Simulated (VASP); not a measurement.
MgS:

```
Mg S
1.0
     0.00000    2.61488    2.61488
     2.61488    0.00000    2.61488
     2.61488    2.61488    0.00000
Mg S
1 1
Direct
  0.00000 0.00000 0.00000
  0.50000 0.50000 0.50000
```

| Property | Result |
| --- | --- |
| Program | VASP 6.6.1 |
| Task | relaxation of cell and atoms |
| Functional | LDA |
| Potentials or basis | VASP PAW LDA potentials, release 64 (Mg_sv, S) |
| Cutoff | 600 eV |
| k mesh | 8 × 8 × 8 |
| Occupations | fermi-dirac, width 0.02 eV |
| Spin | no spin polarisation |

At the start: pressure -4.3 GPa; volume 17.88 Å³/atom.

Problem. How do energy, volume and symmetry change on relaxing?

Solution. Over 3 steps the energy falls by 14.5 meV/atom and the volume is 16.85 Å³/atom (-5.7 %); space group Fm-3m (No. 225, to 0.05 Å).

The path:
```tsv
step	energy change (eV)	largest force (eV/Å)	pressure (GPa)	volume (Å³)
1	0.0000	0.0000	-4.33	35.76
2	-0.0278	0.0000	0.99	33.32
3	-0.0290	0.0000	0.01	33.71
```

Final structure:
```
Mg S
1.0
     0.00000    2.56389    2.56389
     2.56389    0.00000    2.56389
     2.56389    2.56389    0.00000
Mg S
1 1
Direct
  0.00000 0.00000 0.00000
  0.50000 0.50000 0.50000
```

Caveat: the cutoff is under 1.25 times the usual one of these potentials, so pressure, stress and relaxed cells hold a basis-set (Pulay) error.

Checking the settings:

There is a fault in the input of the VASP run above. ENCUT = 600 eV leaves little margin over the default cutoff (ENMAX) of the Mg_sv potential. An incomplete basis shows most in the stress, where it acts as a false pressure (Pulay stress), and so also in a relaxed cell. The usual choice for stresses is about 1.3 times the largest ENMAX.

The run was repeated with this line in the INCAR, all else as before:

```
ENCUT = 650
```

|  | first run | second run |
| --- | --- | --- |
| relaxed volume per atom (Å³) | 16.85 | 16.82 |

Here the values hardly move, which could only be known by checking.

Both runs used VASP 6.6.1, the later one in a build with local bug fixes that don't change this comparison. The second took 36 s on one core of an Intel Xeon Platinum 8259CL, on a shared host.

Command line:

```sh
cat potpaw_LDA.64/Mg_sv/POTCAR potpaw_LDA.64/S/POTCAR > POTCAR
mpirun -np 1 vasp_std > vasp.out
```
